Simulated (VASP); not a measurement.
# HfZrS3 (Pm-3m) in VASP: a series of runs, part 2 of 2

VASP 6.6.1. The steps go on from the part before.

**3. Single point, PBE**

This run uses another cell than the first one, of 22.57 Å³/atom.

INCAR

```
SYSTEM = HfZrS3
PREC = Accurate ; ENCUT = 520
EDIFF = 1E-6 ; ISMEAR = 0
SIGMA = 0.1 ; LREAL = .FALSE.
LASPH = .TRUE. ; NELM = 60
ALGO = Normal ; ISIF = 2
LWAVE = .FALSE. ; LCHARG = .FALSE.
GGA = PE ; NBANDS = 28
```

KPOINTS

```
Automatic mesh
0
G
  4 4 4
  0 0 0
```

POSCAR

```
HfZrS3
1.0
    4.8325831002      0.0000000000      0.0000000000
    0.0000000000      4.8325831002      0.0000000000
    0.0000000000      0.0000000000      4.8325831002
Zr Hf S
1 1 3
Direct
    0.5000000000      0.5000000000      0.5000000000
    0.0000000000      0.0000000000      0.0000000000
    0.5000000000      0.0000000000      0.0000000000
    0.0000000000      0.5000000000      0.0000000000
    0.0000000000      0.0000000000      0.5000000000
```

Potentials or basis: VASP PAW PBE potentials, release 64 (Zr_sv, Hf_pv, S).

Started as:

```sh
$ cat potpaw_PBE.64/Zr_sv/POTCAR potpaw_PBE.64/Hf_pv/POTCAR potpaw_PBE.64/S/POTCAR > POTCAR
$ mpirun -np 1 vasp_std > vasp.out
```

OUTCAR:

```text
SYSTEM = HfZrS3
   PREC = Accurate
   ENCUT = 520
   EDIFF = 1E-6
   ISMEAR = 0
   LREAL = .FALSE.
   LASPH = .TRUE.
   NELM = 60
   ISIF = 2
   GGA = PE

 ion  position               nearest neighbor table
   1  0.500  0.500  0.500-
   2  0.000  0.000  0.000-   3 2.42   4 2.42   5 2.42   5 2.42   4 2.42   3 2.42
   3  0.500  0.000  0.000-   2 2.42   2 2.42
   4  0.000  0.500  0.000-   2 2.42   2 2.42
   5  0.000  0.000  0.500-   2 2.42   2 2.42

  LATTYP: Found a simple cubic cell.
 ALAT       =     4.8325831002

  Lattice vectors:

 A1 = (   4.8325831002,   0.0000000000,   0.0000000000)
 A2 = (   0.0000000000,   4.8325831002,   0.0000000000)
 A3 = (   0.0000000000,   0.0000000000,   4.8325831002)

Analysis of symmetry for initial positions (statically):
=====================================================================
 Subroutine PRICEL returns:
 Original cell was already a primitive cell.

 Routine SETGRP: Setting up the symmetry group for a
 simple cubic supercell.

 Subroutine GETGRP returns: Found 48 space group operations
 (whereof 48 operations were pure point group operations)
 out of a pool of 48 trial point group operations.

The static configuration has the point symmetry O_h .

Analysis of symmetry for dynamics (positions and initial velocities):
=====================================================================
 Subroutine PRICEL returns:
 Original cell was already a primitive cell.

 Routine SETGRP: Setting up the symmetry group for a
 simple cubic supercell.

 Subroutine GETGRP returns: Found 48 space group operations
 (whereof 48 operations were pure point group operations)
 out of a pool of 48 trial point group operations.

The dynamic configuration has the point symmetry O_h .

 Subroutine INISYM returns: Found 48 space group operations
 (whereof 48 operations are pure point group operations),
 and found     1 'primitive' translations

----------------------------------------------------------------------------------------

                                     Primitive cell

  volume of cell :     112.8595

  direct lattice vectors                    reciprocal lattice vectors
     4.832583100  0.000000000  0.000000000     0.206928671  0.000000000  0.000000000
     0.000000000  4.832583100  0.000000000     0.000000000  0.206928671  0.000000000
     0.000000000  0.000000000  4.832583100     0.000000000  0.000000000  0.206928671

  length of vectors
     4.832583100  4.832583100  4.832583100     0.206928671  0.206928671  0.206928671

  position of ions in fractional coordinates (direct lattice)
     0.500000000  0.500000000  0.500000000
     0.000000000  0.000000000  0.000000000
     0.500000000  0.000000000  0.000000000
     0.000000000  0.500000000  0.000000000
     0.000000000  0.000000000  0.500000000

  ion indices of the primitive-cell ions
   primitive index   ion index
                 1           1
                 2           2
                 3           3
                 4           4
                 5           5

----------------------------------------------------------------------------------------

[... 24 lines left out ...]
 Following reciprocal coordinates:
            Coordinates               Weight
  0.000000  0.000000  0.000000      1.000000
  0.250000  0.000000  0.000000      6.000000
  0.500000  0.000000  0.000000      3.000000
  0.250000  0.250000  0.000000     12.000000
  0.500000  0.250000  0.000000     12.000000
  0.500000  0.500000  0.000000      3.000000
  0.250000  0.250000  0.250000      8.000000
  0.500000  0.250000  0.250000     12.000000
  0.500000  0.500000  0.250000      6.000000
  0.500000  0.500000  0.500000      1.000000
   k-points           NKPTS =     10   k-points in BZ     NKDIM =     10   number of bands    NBANDS=     28
   number of dos      NEDOS =    301   number of ions     NIONS =      5
   total plane-waves  NPLWV =  46656
   dimension x,y,z NGX =    36 NGY =   36 NGZ =   36
   dimension x,y,z NGXF=    72 NGYF=   72 NGZF=   72
   ions per type =               1   1   3
   NGX,Y,Z   is equivalent  to a cutoff of  12.38, 12.38, 12.38 a.u.
   NGXF,Y,Z  is equivalent  to a cutoff of  24.77, 24.77, 24.77 a.u.
 SYSTEM =  HfZrS3
   PREC   = accura    normal or accurate (medium, high low for compatibility)
   ISTART =      0    job   : 0-new  1-cont  2-samecut
   ICHARG =      2    charge: 1-file 2-atom 10-const
   ISPIN  =      1    spin polarized calculation?
   LNONCOLLINEAR =      F non collinear calculations
   LSORBIT =      F    spin-orbit coupling
   LASPH  =      T    aspherical Exc in radial PAW
   ENCUT  =  520.0 eV  38.22 Ry    6.18 a.u.   8.99  8.99  8.99*2*pi/ulx,y,z
   NELM   =     60;   NELMIN=  2; NELMDL= -5     # of ELM steps
   EDIFF  = 0.1E-05   stopping-criterion for ELM
   LREAL  =      F    real-space projection
   EDIFFG = 0.1E-04   stopping-criterion for IOM
   NSW    =      0    number of steps for IOM
   IBRION =     -1    ionic relax: 0-MD 1-quasi-New 2-CG
   NFREE  =      0    steps in history (QN), initial steepest desc. (CG)
   ISIF   =      2    stress and relaxation
   ISYM   =      2    0-nonsym 1-usesym 2-fastsym
   POTIM  = 0.5000    time-step for ionic-motion
   TEBEG  =    0.0;   TEEND  =   0.0 temperature during run
   PSTRESS=    0.0 pullay stress
   NELECT =      40.0000    total number of electrons
   NUPDOWN=      -1.0000    fix difference up-down
   EMIN   =  10.00;   EMAX   =-10.00  energy-range for DOS
   EFERMI =   0.00;   METHOD = LEGACY
   ISMEAR =     0;   SIGMA  =   0.10  broadening in eV -4-tet -1-fermi 0-gaus
   EFERMI_NEDOS =   21; number of points for ismear=-14 and -15
   IALGO  =     38    algorithm
   IMIX   =      4    mixing-type and parameters
     AMIX     =   0.40;   BMIX     =  1.00
     AMIX_MAG =   1.60;   BMIX_MAG =  1.00
  volume/ion in A,a.u.               =      22.57       152.32
  Fermi-wavevector in a.u.,A,eV,Ry     =   1.158552  2.189346 18.262318  1.342243
  Thomas-Fermi vector in A             =   2.295153
   LORBIT       =      0    0 simple, 1 ext, 2 COOP (PROOUT), +10 PAW based schemes
   GGA     = PE    functional components
   LHFCALC =     F    Hartree Fock is set to
   AEXX    =    0.0000 exact exchange contribution
   IVDW    =     0    specifies the selected vdW correction
   LEPSILON=     F    determine dielectric tensor
   LRPA    =     F    only Hartree local field effects (RPA)
 non-spin polarized calculation
 Gauss-broadening in eV      SIGMA  =   0.10
  energy-cutoff  :      520.00
  volume of cell :      112.86
 maximum number of plane-waves:      3060
 NGX is ok and might be reduce to    36
   NGX = 17   NGY = 17   NGZ = 17

 number of electron      39.9999994 magnetization

 Free energy of the ion-electron system (eV)
  ---------------------------------------------------
  ext. energy  EPLUGINS =         0.00000000
  ---------------------------------------------------
  free energy    TOTEN  =       -33.69999161 eV

  energy without entropy =      -33.67229657  energy(sigma->0) =      -33.68614409

 E-fermi :   6.0995     XC(G=0):  -9.9563

 val. band max:        6.0937105315   @ k =   0.2500   0.2500   0.0000
 cond. band min:       6.1176765835   @ k =   0.2500   0.2500   0.2500
 fundamental gap:      0.0239660521
 Fermi energy:         6.0995040949

 k-point     1 :       0.0000    0.0000    0.0000
  band No.  band energies     occupation
      1     -45.0139      2.00000
      2     -25.3655      2.00000
      3     -25.3655      2.00000
      4     -25.3655      2.00000
      5     -22.9422      2.00000
      6     -22.9422      2.00000
[... 299 lines left out ...]
     27       9.5598      0.00000
     28       9.5598      0.00000

------------------------ aborting loop because EDIFF is reached ----------------------------------------

  FORCE on cell =-STRESS in cart. coord.  units (eV):
  Direction    XX          YY          ZZ          XY          YZ          ZX
  --------------------------------------------------------------------------------------
  -------------------------------------------------------------------------------------
  Total       -0.2467520     -0.2467520     -0.2467520     -0.0000000      0.0000000      0.0000000
  in kB       -3.5029453     -3.5029453     -3.5029453     -0.0000000      0.0000000      0.0000000
  external PRESSURE =      -3.5029453 kB  Pullay stress =       0.0000000 kB

 VOLUME and BASIS-vectors are now :
 -----------------------------------------------------------------------------
  energy-cutoff  :      520.00
  volume of cell :      112.86
      direct lattice vectors                 reciprocal lattice vectors
     4.832583100  0.000000000  0.000000000     0.206928671  0.000000000  0.000000000
     0.000000000  4.832583100  0.000000000     0.000000000  0.206928671  0.000000000
     0.000000000  0.000000000  4.832583100     0.000000000  0.000000000  0.206928671

 POSITION                                       TOTAL-FORCE (eV/Angst)
 -----------------------------------------------------------------------------------
      2.41629      2.41629      2.41629         0.000000      0.000000      0.000000
      0.00000      0.00000      0.00000         0.000000      0.000000      0.000000
      2.41629      0.00000      0.00000         0.000000      0.000000      0.000000
      0.00000      2.41629      0.00000         0.000000      0.000000      0.000000
      0.00000      0.00000      2.41629         0.000000      0.000000      0.000000
 -----------------------------------------------------------------------------------
    total drift:                                0.000000      0.000000      0.000000

  FREE ENERGIE OF THE ION-ELECTRON SYSTEM (eV)
  ---------------------------------------------------
  free  energy   TOTEN  =       -33.6999916077 eV

  energy  without entropy=      -33.6722965729  energy(sigma->0) =      -33.68614409
```

stdout:

```text
POSCAR found type information on POSCAR ZrHfS
 POSCAR found :  3 types and       5 ions
 scaLAPACK will be used
 LDA part: xc-table for (Slater+PW92), standard interpolation
 POSCAR, INCAR and KPOINTS ok, starting setup
 FFT: planning ... GRIDC
 FFT: planning ... GRID_SOFT
 FFT: planning ... GRID
 WAVECAR not read
 entering main loop
```

It took 36 s on 1 thread of Intel Xeon 8259CL, shared host; peak memory 0.22 GiB.

Results:

* Free energy: -33.7000 eV
* Pressure: -0.4 GPa
* Band gap on the k mesh: zero (bands 20 and 21 overlap by 1.14 eV)

Levels at points of the mesh, in eV from the Fermi level:
| k point | band 16 | band 17 | band 18 | band 19 | band 20 | band 21 | band 22 | band 23 | band 24 | band 25 |
| --- | --- | --- | --- | --- | --- | --- | --- | --- | --- | --- |
| (0.00, 0.00, 0.00) | -2.56 | -1.68 | -1.68 | -1.68 | -0.96 | -0.96 | -0.96 | -0.62 | -0.62 | -0.19 |
| (0.50, 0.00, 0.00) | -4.10 | -3.61 | -2.09 | -2.09 | -0.16 | -0.12 | 0.16 | 0.93 | 1.19 | 1.19 |
| (0.50, 0.50, 0.00) | -3.53 | -3.53 | -3.32 | -1.50 | 0.05 | 0.21 | 0.92 | 0.99 | 0.99 | 2.23 |
| (0.50, 0.50, 0.50) | -5.17 | -1.18 | -1.18 | -1.18 | -0.11 | 0.04 | 0.04 | 0.04 | 0.35 | 0.35 |

Caveat: spin-orbit coupling is left out, which moves the levels of the heavy elements.

**4. Relaxation of cell and atoms, PBE**

INCAR

```
ALGO = Normal ; EDIFF = 1E-6
EDIFFG = -0.04 ; ENCUT = 600
GGA = PE ; IBRION = 2
ISIF = 3 ; ISMEAR = 0
LASPH = True ; LCHARG = False
LREAL = False ; LWAVE = False
NELM = 100 ; NSW = 90
PREC = Accurate ; SIGMA = 0.1
```

KPOINTS

```
k-points
0
Gamma
  4 4 4
```

POSCAR, as its differences from that of step 3:

```diff
@@ -2,5 +2,5 @@
 1.0
-    4.8325831002      0.0000000000      0.0000000000
-    0.0000000000      4.8325831002      0.0000000000
-    0.0000000000      0.0000000000      4.8325831002
+    4.7480088300      0.0000000000      0.0000000000
+    0.0000000000      4.7480088300      0.0000000000
+    0.0000000000      0.0000000000      4.7480088300
 Zr Hf S
```

Started as:

```sh
$ cat potpaw_PBE.64/Zr_sv/POTCAR potpaw_PBE.64/Hf_pv/POTCAR potpaw_PBE.64/S/POTCAR > POTCAR
$ mpirun -np 1 vasp_std > vasp.out
```

Run time: 2 min. Hardware: 1 thread of Intel Xeon 8259CL, shared host; peak memory 0.27 GiB.

The run converged. Its results:

| Item | Value |
| --- | --- |
| Free energy | -33.6940 eV |
| Relaxed volume | 22.48 Å³/atom |
| Relaxed cell | a = 4.826 Å, b = 4.826 Å, c = 4.826 Å, α = 90.00°, β = 90.00°, γ = 90.00° |
| Space group after relaxing (to 0.1 Å) | Pm-3m (No. 221) |
| Energy gained by relaxing | 15.1 meV/atom |
| Ionic steps | 3 |
| Pressure after relaxing | 0.0 GPa |

The path:
```
step  energy change (eV)  largest force (eV/Å)  pressure (GPa)  volume (Å³)
   1              0.0000                0.0000            4.74       107.04
   2             -0.0234                0.0000           -3.35       117.14
   3             -0.0754                0.0000           -0.02       112.38
```

Final structure:
```
Zr Hf S
1.0
     4.82580    0.00000    0.00000
     0.00000    4.82580    0.00000
     0.00000    0.00000    4.82580
Zr Hf S
1 1 3
Direct
  0.50000 0.50000 0.50000
  0.00000 0.00000 0.00000
  0.50000 0.00000 0.00000
  0.00000 0.50000 0.00000
  0.00000 0.00000 0.50000
```

Levels at points of the mesh, in eV from the Fermi level:
```csv
k point,band 16,band 17,band 18,band 19,band 20,band 21,band 22,band 23,band 24
"(0.00, 0.00, 0.00)",-2.59,-1.70,-1.70,-1.70,-0.98,-0.98,-0.98,-0.63,-0.63
"(0.50, 0.00, 0.00)",-4.14,-3.64,-2.10,-2.10,-0.18,-0.12,0.16,0.93,1.20
"(0.50, 0.50, 0.00)",-3.55,-3.55,-3.33,-1.52,0.05,0.21,0.92,0.99,0.99
"(0.50, 0.50, 0.50)",-5.20,-1.19,-1.19,-1.19,-0.13,0.04,0.04,0.04,0.35
```

Caveat: the highest band isn't always empty, so the run may have too few bands; spin-orbit coupling is left out, which moves the levels of the heavy elements.

**5. The runs side by side**

| task | cell | cutoff (eV) | gap on the mesh (eV) | pressure (GPa) |
| --- | --- | --- | --- | --- |
| single point | a = 4.748 Å, 5 atoms | 520 | none | 4.8 |
| single point | a = 4.833 Å, 5 atoms | 520 | none | -0.4 |
| relaxation of cell and atoms | relaxed from a = 4.748 Å, 5 atoms | 600 | - | 0.0 |

Alike in all rows: level PBE; potentials or basis VASP PAW PBE potentials, release 64 (Zr_sv, Hf_pv, S); no spin polarisation; k mesh 4 × 4 × 4; smearing gaussian 0.1 eV.

Caveats: spin-orbit coupling is left out, which moves the levels of the heavy elements; the cell stands under pressure (at least some runs); the highest band isn't always empty, so the run may have too few bands (at least some runs).

Absolute energies hang on the potentials; compare differences alone.

The «fundamental gap» in VASP's log is the distance between the sampled levels on either side of the Fermi energy, which even a metal has on a finite mesh.

Follow-up:

There is a warning in the output of one of the VASP runs behind these results (HfZrS3, PBE, 4×4×4 mesh):

```
Your highest band is occupied at some k-points! Unless you are
performing a calculation for an insulator or semiconductor, without
unoccupied bands, you have included TOO FEW BANDS!! Please increase
the parameter NBANDS in file INCAR to ensure that the highest band
is unoccupied at all k-points. It is always recommended to include
a few unoccupied bands to accelerate the convergence of
molecular-dynamics runs (even for insulators or semiconductors),
since the presence of unoccupied bands improves wavefunction
prediction and helps to suppress 'band-crossings'.
```

With 24 bands the highest one wasn't always empty. A run without an empty band can't tell whether further states should be occupied, and if they should, its results are off.

So the calculation was run again with this line in the INCAR, all else as before:

```
NBANDS = 34
```

The warning no longer appears.

|  | first run | second run |
| --- | --- | --- |
| energy per atom, σ → 0 (eV) | -6.7361 | -6.7373 |
| relaxed volume per atom (Å³) | 22.48 | 22.49 |
| relaxed length of the first cell vector (Å) | 4.826 | 4.827 |

Here the values hardly move, which could only be known by checking.

Both runs used VASP 6.6.1, the later one in a build with local bug fixes. The second took 60 s on one core of an Intel Xeon 6975P-C, on a shared host.
